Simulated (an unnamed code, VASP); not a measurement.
# Cross-check of MoSe2 between VASP and the unnamed code, part 2 of 2

Aim: how closely do two programs agree when they are given the same cell, functional and k mesh? The cell is taken from a series of runs on this material, whose earlier steps may have relaxed, scaled, displaced or heated it; both programs get it as it stands.

VASP 6.6.1 and the unnamed code.

So far: Starting point; the unnamed code: zone-centre phonons, PBEsol.

## (3) VASP: zone-centre phonons, PBEsol

Level of this step: PBEsol, no spin polarisation; plane waves and PAW (Mo_sv, Se) (VASP).

The same cell, functional, mesh and smearing now go to VASP, with its own data sets.

Lines of VASP's logs that name or quote its potential files are left out.

File INCAR:

```
SYSTEM = MoSe2
PREC = Accurate
ENCUT = 500
EDIFF = 1E-08
NELM = 120
ISMEAR = 1
SIGMA = 0.2
LREAL = .FALSE.
ALGO = Normal
GGA = PS
NBANDS = 19
LASPH = .TRUE.
LORBIT = 11
LWAVE = .FALSE.
LCHARG = .FALSE.
ISIF = 2
LDIPOL = .TRUE.
IDIPOL = 3
DIPOL = 0.5 0.5 0.334
LVHAR = .TRUE.
IBRION = 8
GGA_COMPAT = .FALSE.
NELMDL = -8
KPAR = 2
```

File POSCAR:

```
MoSe2
1.0
    3.1525487677      0.0000000000      0.0000000000
   -1.5762743838      2.7301873195      0.0000000000
    0.0000000000      0.0000000000     29.9272000000
Mo Se
1 2
Direct
    0.0000000000      0.0000000000      0.3341441899
    0.3333333333      0.6666666667      0.3927405242
    0.6666666667      0.3333333333      0.2755478556
```

File KPOINTS:

```
Automatic mesh
0
Gamma
15 15 1
0 0 0
```

PAW data sets: Mo_sv and Se (PBE family, release 64).

Started as:

```
$ mpirun -np 2 vasp_std
```

Numbers of over 12 decimals in the logs are rounded to 6 here.

The program printed:

```text
[banner, memory and clock lines left out]
running    2 mpi-ranks, on    1 nodes
 distrk:  each k-point on    1 cores,    2 groups
 distr:  one band on    1 cores,    1 groups

 POSCAR found type information on POSCAR MoSe
 POSCAR found :  2 types and       3 ions
|                                                                             |
|               ----> ADVICE to this user running VASP <----                  |
|                                                                             |
|     You enforced a specific xc type in the INCAR file but a different       |
|     [... a line on the potential file left out ...]
|     I HOPE YOU KNOW WHAT YOU ARE DOING!                                     |
|                                                                             |

 LDA part: xc-table for (Slater+PW92), standard interpolation
 POSCAR, INCAR and KPOINTS ok, starting setup
 FFT: planning ... GRIDC
 FFT: planning ... GRID_SOFT
 FFT: planning ... GRID
 WAVECAR not read
 entering main loop
       N       E                     dE             d eps       ncg     rms          rms(c)
DAV:   1     0.147410631298E+03    0.14741E+03   -0.12620E+04  1442   0.999E+02
DAV:   2    -0.991585155887E+01   -0.15733E+03   -0.15432E+03  1476   0.212E+02
DAV:   3    -0.217022588597E+02   -0.11786E+02   -0.11717E+02  1362   0.535E+01
DAV:   4    -0.218425345358E+02   -0.14028E+00   -0.13990E+00  1372   0.631E+00
DAV:   5    -0.218443897253E+02   -0.18552E-02   -0.18541E-02  1324   0.714E-01
DAV:   6    -0.218444339058E+02   -0.44181E-04   -0.44180E-04  1385   0.107E-01
DAV:   7    -0.218444353172E+02   -0.14115E-05   -0.14113E-05  1342   0.168E-02
DAV:   8    -0.218444353766E+02   -0.59330E-07   -0.59038E-07  1401   0.311E-03    0.194E+01
DAV:   9    -0.212735898219E+02    0.57085E+00   -0.79856E+00  1058   0.160E+01    0.573E+00
DAV:  10    -0.212619954885E+02    0.11594E-01   -0.80064E+00  1080   0.136E+01    0.580E+00
DAV:  11    -0.208577126431E+02    0.40428E+00   -0.23103E+00  1071   0.760E+00    0.104E+00
DAV:  12    -0.208573393689E+02    0.37327E-03   -0.68748E-02  1163   0.154E+00    0.811E-01
DAV:  13    -0.208541802281E+02    0.31591E-02   -0.14340E-02  1147   0.743E-01    0.174E-01
DAV:  14    -0.208539224061E+02    0.25782E-03   -0.66955E-04  1359   0.156E-01    0.677E-02
[...]
DAV:  22    -0.208546264792E+02   -0.13835E-04   -0.40149E-07  1218   0.181E-03    0.787E-04
DAV:  23    -0.208546318457E+02   -0.53665E-05   -0.11352E-07  1172   0.875E-04    0.331E-04
DAV:  24    -0.208546356817E+02   -0.38360E-05   -0.82385E-08  1057   0.785E-04    0.240E-04
DAV:  25    -0.208546370363E+02   -0.13546E-05   -0.17304E-08  1150   0.400E-04    0.160E-04
DAV:  26    -0.208546374790E+02   -0.44266E-06   -0.27878E-09   922   0.192E-04    0.727E-05
DAV:  27    -0.208546375781E+02   -0.99125E-07    0.37829E-10   858   0.770E-05    0.256E-05
DAV:  28    -0.208546376101E+02   -0.32016E-07    0.64022E-10   769   0.450E-05    0.221E-05
DAV:  29    -0.208546376140E+02   -0.38854E-08    0.81832E-10   716   0.193E-05
   1 F= -.20854638E+02 E0= -.20856217E+02  d E =0.473731E-02
 Linear response reoptimize wavefunctions to high precision
DAV:   1    -0.208546376156E+02   -0.16084E-08    0.81867E-10   748   0.119E-05
DAV:   2    -0.208546376157E+02   -0.23647E-10    0.81962E-10   707   0.383E-06
 Linear response DOF=           4
 Linear response progress:
  Degree of freedom:   1/  4
       N       E                     dE             d eps       ncg     rms          rms(c)
RMM:   1    -0.765811924377E+00   -0.76581E+00    0.38604E+00  2626   0.207E+01
RMM:   2    -0.563663716499E+00    0.20215E+00   -0.28897E-01  3679   0.371E+00    0.123E-01
RMM:   3    -0.563445849698E+00    0.21787E-03   -0.57170E-03  4795   0.495E-01    0.614E-02
[... 11 lines left out ...]
RMM:  15    -0.562430829534E+00    0.58600E-07   -0.39562E-07  5253   0.625E-05    0.278E-06
RMM:  16    -0.562430939513E+00   -0.10998E-06   -0.16566E-07  5244   0.427E-05    0.504E-07
RMM:  17    -0.562430910570E+00    0.28942E-07   -0.86260E-08  4853   0.241E-05    0.123E-06
RMM:  18    -0.562430949417E+00   -0.38846E-07   -0.71299E-08  5275   0.169E-05    0.160E-07
RMM:  19    -0.562430956641E+00   -0.72244E-08   -0.14634E-08  4827   0.997E-06    0.918E-08
 first order change of Fermi-energy   0.28267E-04
 force on displaced ion       1 direction 1 :  -9.585   0.000   0.000
 Linear response progress:
  Degree of freedom:   2/  4
       N       E                     dE             d eps       ncg     rms          rms(c)
RMM:   1    -0.941263232550E+00   -0.94126E+00    0.45620E+00  1294   0.204E+01
RMM:   2    -0.771908392917E+00    0.16935E+00   -0.31222E-01  1692   0.356E+00    0.586E-01
RMM:   3    -0.751449526449E+00    0.20459E-01   -0.16245E-01  1913   0.134E+00    0.532E-01
RMM:   4    -0.725729106266E+00    0.25720E-01   -0.17319E-02  1804   0.505E-01    0.117E-01
RMM:   5    -0.725519575594E+00    0.20953E-03   -0.31081E-03  2102   0.196E-01    0.487E-02
RMM:   6    -0.725699435699E+00   -0.17986E-03   -0.23545E-04  2016   0.652E-02    0.308E-02
RMM:   7    -0.725852827834E+00   -0.15339E-03   -0.83985E-05  2051   0.370E-02    0.717E-03
RMM:   8    -0.726056815818E+00   -0.20399E-03   -0.18731E-05  2137   0.183E-02    0.497E-03
RMM:   9    -0.726150941377E+00   -0.94126E-04   -0.67314E-06  2003   0.929E-03    0.289E-03
RMM:  10    -0.726212139314E+00   -0.61198E-04    0.12631E-05  1838   0.627E-03    0.145E-03
RMM:  11    -0.726262052146E+00   -0.49913E-04   -0.10199E-07  1897   0.570E-03    0.982E-04
RMM:  12    -0.726294462476E+00   -0.32410E-04   -0.36500E-06  1914   0.468E-03    0.612E-04
RMM:  13    -0.726294326102E+00    0.13637E-06   -0.25480E-06  1998   0.177E-03    0.303E-04
RMM:  14    -0.726283241997E+00    0.11084E-04   -0.65769E-08  1980   0.143E-03    0.170E-04
[...]
RMM:  18    -0.726263515860E+00    0.20859E-05    0.20276E-07  1943   0.116E-04    0.128E-05
RMM:  19    -0.726263170964E+00    0.34490E-06    0.55565E-08  2021   0.517E-05    0.533E-06
RMM:  20    -0.726263207841E+00   -0.36877E-07   -0.88661E-09  1979   0.288E-05    0.471E-06
RMM:  21    -0.726263562864E+00   -0.35502E-06    0.85396E-09  1957   0.159E-05    0.257E-06
RMM:  22    -0.726264018242E+00   -0.45538E-06    0.16131E-08  1918   0.114E-05    0.147E-06
RMM:  23    -0.726264261435E+00   -0.24319E-06    0.15458E-08  1846   0.651E-06    0.104E-06
RMM:  24    -0.726264356167E+00   -0.94732E-07    0.91581E-10  1751   0.491E-06    0.208E-07
RMM:  25    -0.726264361166E+00   -0.49989E-08    0.74606E-09  1474   0.242E-06    0.120E-07
 first order change of Fermi-energy   0.36726E+00
 force on displaced ion       1 direction 3 :  -0.000   0.000 -52.568
 Linear response progress:
  Degree of freedom:   3/  4
       N       E                     dE             d eps       ncg     rms          rms(c)
RMM:   1    -0.725602050723E-01   -0.72560E-01   -0.22738E-02 10496   0.127E+00
RMM:   2    -0.665982135531E-01    0.59620E-02   -0.69605E-03  7135   0.387E-01    0.786E-02
RMM:   3    -0.667678736335E-01   -0.16966E-03   -0.54362E-04  7337   0.746E-02    0.467E-02
RMM:   4    -0.669320889473E-01   -0.16422E-03   -0.66790E-05  7428   0.399E-02    0.541E-03
RMM:   5    -0.669085694932E-01    0.23519E-04   -0.43827E-06  7727   0.884E-03    0.221E-03
RMM:   6    -0.669010168596E-01    0.75526E-05   -0.46032E-07  8179   0.307E-03    0.795E-04
RMM:   7    -0.669024548981E-01   -0.14380E-05    0.38908E-07  7530   0.800E-04    0.456E-04
RMM:   8    -0.669031938251E-01   -0.73893E-06   -0.24605E-07  7198   0.455E-04    0.889E-05
RMM:   9    -0.669031871961E-01    0.66290E-08   -0.30252E-08  8525   0.131E-04    0.367E-05
 first order change of Fermi-energy   0.14882E-03
 force on displaced ion       2 direction 1 :  -6.001   0.000   0.000
 Linear response progress:
  Degree of freedom:   4/  4
       N       E                     dE             d eps       ncg     rms          rms(c)
RMM:   1    -0.188423102054E+00   -0.18842E+00   -0.15885E-01  2649   0.209E+00
RMM:   2    -0.133990332341E+00    0.54433E-01   -0.21114E-02  1752   0.755E-01    0.360E-01
RMM:   3    -0.130611679846E+00    0.33787E-02   -0.29965E-02  1838   0.534E-01    0.324E-01
RMM:   4    -0.125269928027E+00    0.53418E-02   -0.34232E-03  1564   0.217E-01    0.144E-01
RMM:   5    -0.125377086614E+00   -0.10716E-03   -0.61539E-04  1620   0.105E-01    0.396E-02
RMM:   6    -0.125507702162E+00   -0.13062E-03   -0.64349E-05  1632   0.443E-02    0.188E-02
RMM:   7    -0.125581480005E+00   -0.73778E-04   -0.10755E-05  1655   0.184E-02    0.747E-03
RMM:   8    -0.125686192454E+00   -0.10471E-03   -0.43543E-06  1805   0.925E-03    0.236E-03
RMM:   9    -0.125712173024E+00   -0.25981E-04   -0.10168E-06  1666   0.351E-03    0.160E-03
RMM:  10    -0.125791579839E+00   -0.79407E-04   -0.24368E-06  1690   0.469E-03    0.113E-03
RMM:  11    -0.125809267807E+00   -0.17688E-04   -0.88040E-07  1746   0.251E-03    0.555E-04
RMM:  12    -0.125819218172E+00   -0.99504E-05   -0.49726E-07  1743   0.127E-03    0.348E-04
RMM:  13    -0.125819873091E+00   -0.65492E-06   -0.48851E-07  1898   0.124E-03    0.157E-04
RMM:  14    -0.125819045031E+00    0.82806E-06   -0.28975E-07  1809   0.540E-04    0.705E-05
[...]
RMM:  18    -0.125814038536E+00    0.45653E-06   -0.25051E-08  1818   0.488E-05    0.628E-06
RMM:  19    -0.125813933797E+00    0.10474E-06   -0.49117E-09  1729   0.236E-05    0.247E-06
RMM:  20    -0.125813951388E+00   -0.17591E-07    0.20708E-09  1681   0.123E-05    0.194E-06
RMM:  21    -0.125814056688E+00   -0.10530E-06    0.23213E-09  1607   0.639E-06    0.131E-06
RMM:  22    -0.125814180134E+00   -0.12345E-06    0.30843E-09  1545   0.456E-06    0.109E-06
RMM:  23    -0.125814264417E+00   -0.84283E-07    0.19744E-09  1521   0.317E-06    0.435E-07
RMM:  24    -0.125814298534E+00   -0.34117E-07    0.18900E-09  1417   0.253E-06    0.162E-07
RMM:  25    -0.125814299443E+00   -0.90921E-09    0.15810E-09  1222   0.183E-06    0.692E-08
 first order change of Fermi-energy  -0.43156E+00
 force on displaced ion       2 direction 3 :  -0.000   0.000  -5.612
 Linear response finished
```

Parts of OUTCAR (step 3):

```text
ion  position               nearest neighbor table
   1  0.000  0.000  0.334-   2 2.53   3 2.53   2 2.53   3 2.53   3 2.53   2 2.53
   2  0.333  0.667  0.393-   1 2.53   1 2.53   1 2.53
   3  0.667  0.333  0.276-   1 2.53   1 2.53   1 2.53

  LATTYP: Found a hexagonal cell.
 ALAT       =     3.1525487677
 C/A-ratio  =     9.4930173029

 Subroutine GETGRP returns: Found 12 space group operations
 (whereof  6 operations were pure point group operations)

The static configuration has the point symmetry C_3v.
 The point group associated with its full space group is D_3d.

 Found     27 irreducible k-points:

   k-points           NKPTS =     27   k-points in BZ     NKDIM =     27   number of bands    NBANDS=     19

   dimension x,y,z NGX =    24 NGY =   24 NGZ =  224
   dimension x,y,z NGXF=    48 NGYF=   48 NGZF=  448

   ENCUT  =  500.0 eV  36.75 Ry    6.06 a.u.   5.75  5.75 54.56*2*pi/ulx,y,z

   NELECT =      26.0000    total number of electrons

 k-points in reciprocal lattice and weights: Automatic mesh
   0.00000000  0.00000000  0.00000000       0.004
   0.06666667  0.00000000  0.00000000       0.027
   0.13333333  0.00000000  0.00000000       0.027
   0.20000000  0.00000000  0.00000000       0.027
   0.26666667  0.00000000  0.00000000       0.027
   0.33333333  0.00000000  0.00000000       0.027
   0.40000000  0.00000000  0.00000000       0.027
   0.46666667  0.00000000  0.00000000       0.027
   0.06666667  0.06666667  0.00000000       0.027
[...]
0.33333333  0.26666667  0.00000000       0.053
   0.33333333  0.33333333  0.00000000       0.009

 dipolmoment           0.000000      0.000000     -0.000000 electrons x Angstroem

 average (electrostatic) potential at core
       1 -83.8623       2 -60.6525       3 -60.6525

  Total        1.5248989      1.5248989      0.1585665      0.0000000      0.0000000     -0.0000000
  in kB        9.4848682      9.4848682      0.9862832      0.0000000      0.0000000     -0.0000000
  external PRESSURE =       6.6520065 kB  Pullay stress =       0.0000000 kB

  energy-cutoff  :      500.00
  volume of cell :      257.58
      direct lattice vectors                 reciprocal lattice vectors
     3.152548768  0.000000000  0.000000000     0.317203658  0.183137617  0.000000000
    -1.576274384  2.730187320  0.000000000     0.000000000  0.366275234  0.000000000
     0.000000000  0.000000000 29.927200000     0.000000000  0.000000000  0.033414419

 POSITION                                       TOTAL-FORCE (eV/Angst)
 -----------------------------------------------------------------------------------
      0.00000      0.00000     10.00000        -0.000000      0.000000      0.000000
     -0.00000      1.82012     11.75362        -0.000000      0.000000      0.047470
      1.57627      0.91006      8.24638         0.000000     -0.000000     -0.047470
 -----------------------------------------------------------------------------------
    total drift:                                0.000000      0.000000     -0.000060

 Eigenvectors and eigenvalues of the dynamical matrix
 ----------------------------------------------------

   1 f  =   12.079027 THz    75.894767 2PiTHz  402.912979 cm-1    49.954820 meV
             X         Y         Z           dx          dy          dz
      0.000000  0.000000 10.000000     0.000000   -0.000000    0.964338
     -0.000000  1.820125 11.753624     0.000000   -0.000000   -0.187153
      1.576274  0.910062  8.246376    -0.000000    0.000000   -0.187153

   2 f  =    6.927962 THz    43.529672 2PiTHz  231.091952 cm-1    28.651737 meV
             X         Y         Z           dx          dy          dz
      0.000000  0.000000 10.000000     0.000000   -0.000000    0.000000
     -0.000000  1.820125 11.753624    -0.000000    0.000000   -0.707107
      1.576274  0.910062  8.246376    -0.000000    0.000000    0.707107

   3 f  =    6.265440 THz    39.366923 2PiTHz  208.992598 cm-1    25.911768 meV
             X         Y         Z           dx          dy          dz
      0.000000  0.000000 10.000000     0.543709    0.571270    0.000000
     -0.000000  1.820125 11.753624    -0.299731   -0.314924   -0.000000
      1.576274  0.910062  8.246376    -0.299731   -0.314924    0.000000

   4 f  =    6.265440 THz    39.366923 2PiTHz  208.992598 cm-1    25.911768 meV
             X         Y         Z           dx          dy          dz
      0.000000  0.000000 10.000000     0.571270   -0.543709   -0.000000
     -0.000000  1.820125 11.753624    -0.314924    0.299731    0.000000
      1.576274  0.910062  8.246376    -0.314924    0.299731   -0.000000

   5 f  =    4.723518 THz    29.678738 2PiTHz  157.559597 cm-1    19.534892 meV
             X         Y         Z           dx          dy          dz
      0.000000  0.000000 10.000000     0.000000    0.000000   -0.000000
     -0.000000  1.820125 11.753624    -0.487491   -0.512203    0.000000
      1.576274  0.910062  8.246376     0.487491    0.512203   -0.000000

   6 f  =    4.723518 THz    29.678738 2PiTHz  157.559597 cm-1    19.534892 meV
             X         Y         Z           dx          dy          dz
      0.000000  0.000000 10.000000    -0.000000    0.000000   -0.000000
     -0.000000  1.820125 11.753624    -0.512203    0.487491   -0.000000
      1.576274  0.910062  8.246376     0.512203   -0.487491    0.000000

   7 f/i=    0.000688 THz     0.004322 2PiTHz    0.022944 cm-1     0.002845 meV
             X         Y         Z           dx          dy          dz
      0.000000  0.000000 10.000000    -0.131937   -0.600520    0.000000
     -0.000000  1.820125 11.753624    -0.119666   -0.544669   -0.000000
      1.576274  0.910062  8.246376    -0.119666   -0.544669    0.000000

   8 f/i=    0.000688 THz     0.004322 2PiTHz    0.022944 cm-1     0.002845 meV
             X         Y         Z           dx          dy          dz
      0.000000  0.000000 10.000000     0.600520   -0.131937   -0.000000
     -0.000000  1.820125 11.753624     0.544669   -0.119666    0.000000
      1.576274  0.910062  8.246376     0.544669   -0.119666    0.000000

   9 f/i=    5.024703 THz    31.571142 2PiTHz  167.606060 cm-1    20.780494 meV
             X         Y         Z           dx          dy          dz
      0.000000  0.000000 10.000000     0.000000   -0.000000   -0.264674
     -0.000000  1.820125 11.753624     0.000000   -0.000000   -0.681890
      1.576274  0.910062  8.246376     0.000000   -0.000000   -0.681890

 ELASTIC MODULI CONTR FROM IONIC RELAXATION (kBar)
 Direction    XX          YY          ZZ          XY          YZ          ZX
 --------------------------------------------------------------------------------
 XX        -142.8734    -73.9140   -262.0704     -0.0000     96.9211      0.0000
 YY         -73.9140   -142.8734   -262.0704     -0.0000    -96.9211     -0.0000
 ZZ        -262.0704   -262.0704   -633.6244     -0.0000     -0.0000      0.0000
 XY          -0.0000     -0.0000     -0.0000    -34.4797     -0.0000     92.2943
 YZ          96.9211    -96.9211     -0.0000     -0.0000   -272.4415     -0.0000
 ZX           0.0000     -0.0000      0.0000     92.2943     -0.0000   -247.0510
 --------------------------------------------------------------------------------

 vacuum level on the upper side and lower side of the slab         2.657         2.657
```

This run has no spin polarisation, so a moment on Mo, if there is one, isn't seen. Energies printed during the response cycles are not total energies of the cell. The PAW data sets were made with PBE, which is usual practice but a small mismatch for other functionals.

## (4) Side by side

Known differences besides the potentials themselves: the unnamed code cuts the interaction across the vacuum, VASP repeats the sheet with a dipole correction (LDIPOL); the data sets hold 46 valence electrons in the unnamed code (on its PAW soft_1 files) and 26 in VASP; the cutoff is 420 eV in the unnamed code and 500 eV in VASP; the unnamed code makes its cores anew for this functional, VASP keeps those of its PBE data sets. Total energies have different zeros and are not compared.

Both answers:

| quantity | unnamed code | VASP | difference |
| --- | --- | --- | --- |
| frequency 1 of the sorted lists (cm⁻¹) | 0.0 | -167.6 | +167.6 |

That frequency is where the two lists differ most. Here are all the zone-centre modes by rising frequency (cm⁻¹; imaginary ones negative). Three are rigid translations and should lie at zero:

```
program                                                       modes
 unnamed    0.0, 0.0, 0.0, 157.2, 157.2, 208.4, 208.4, 230.0, 297.7
   VASP  -167.6, 0.0, 0.0, 157.6, 157.6, 209.0, 209.0, 231.1, 402.9
```

Not compared: the zone-centre modes one by one (VASP has an acoustic mode far from zero). Where the cell holds vacuum, a pressure given here is an average over it and none of the material.

## (5) Summary of results

| Quantity | Value |
| --- | --- |
| difference in frequency 1 of the sorted lists (zone-centre phonons, PBEsol) | 168 cm⁻¹ |

What this shows: The difference in frequency 1 of the sorted lists is 168 cm⁻¹ (zone-centre phonons, PBEsol). The data sets hold unlike numbers of valence electrons (46 in the unnamed code and 26 in VASP), so part of the differences may come from the potentials. What causes the difference of the zone-centre phonons, PBEsol pair stays open here. How closely two codes agree says nothing of how well the functional describes the real material.

## Rerun: the dipole correction in a response run

The input of VASP's phonon run in step 3 combines linear response (IBRION = 8) with the dipole correction (LDIPOL). VASP doesn't warn of that, but in this version the combination can spoil the modes that move atoms along the normal. The modes show it: a free slab can be moved in any direction at no cost, so three of them must be zero, yet only two lie within 10 cm⁻¹ of zero.

The rerun leaves the dipole correction out. Changes to INCAR:

```diff
-LDIPOL = .TRUE.
-IDIPOL = 3
-DIPOL = 0.5 0.5 0.334
-LVHAR = .TRUE.
-KPAR = 2
+KPAR = 4
```

KPAR shares the k points among the ranks. Before and after:

| run | LDIPOL |
| --- | --- |
| first run | on |
| rerun | off |
| finite displacements | on |

The modes in cm⁻¹, with imaginary ones negative and each column sorted, so that a row need not be the same vibration throughout:

| no. | first run | rerun | finite displacements | unnamed code, unchanged |
| --- | --- | --- | --- | --- |
| 1 | -167.6 | -0.1 | 0.0 | 0.0 |
| 2 | 0.0 | 0.0 | 0.0 | 0.0 |
| 3 | 0.0 | 0.0 | 0.0 | 0.0 |
| 4 | 157.6 | 157.6 | 157.5 | 157.2 |
| 5 | 157.6 | 157.6 | 157.5 | 157.2 |
| 6 | 209.0 | 209.0 | 208.9 | 208.4 |
| 7 | 209.0 | 209.0 | 208.9 | 208.4 |
| 8 | 231.1 | 230.9 | 230.9 | 230.0 |
| 9 | 402.9 | 299.2 | 299.3 | 297.7 |

Finite displacements (IBRION = 6) are an independent check, and do work with the dipole correction. Row by row, the rerun and that check differ by at most 0.1 cm⁻¹. The first run was on 2 MPI ranks of Intel Xeon 6975P-C (Granite Rapids), shared host. The new runs used another build of VASP 6.6.1, on 4 MPI ranks of AMD EPYC (Zen 4) in a virtual machine, shared host.

Row by row, the first run and the rerun differ most at no. 1 (-167.6 against -0.1 cm⁻¹) and no. 9 (402.9 against 299.2 cm⁻¹). Row by row, the rerun and the unnamed code differ by at most 1.6 cm⁻¹. These values supersede the first ones. Other numbers and conclusions above still rest on the first settings, and may be off too.

[Lines on the potential files, build, host, timing and source positions are cut from VASP's logs without a mark.]

[Logs are printed without paths, hosts, clocks, repeated set-up lines and the standing remarks that a program may print on its own settings, such as how far it seeks lower states.]

[Hosts, paths, dates, database ids (printed as entryN), source tags and the programs' standing remarks are cut or masked in the printed files.]

[VASP runs that did not converge can be left out without a line of their own.]
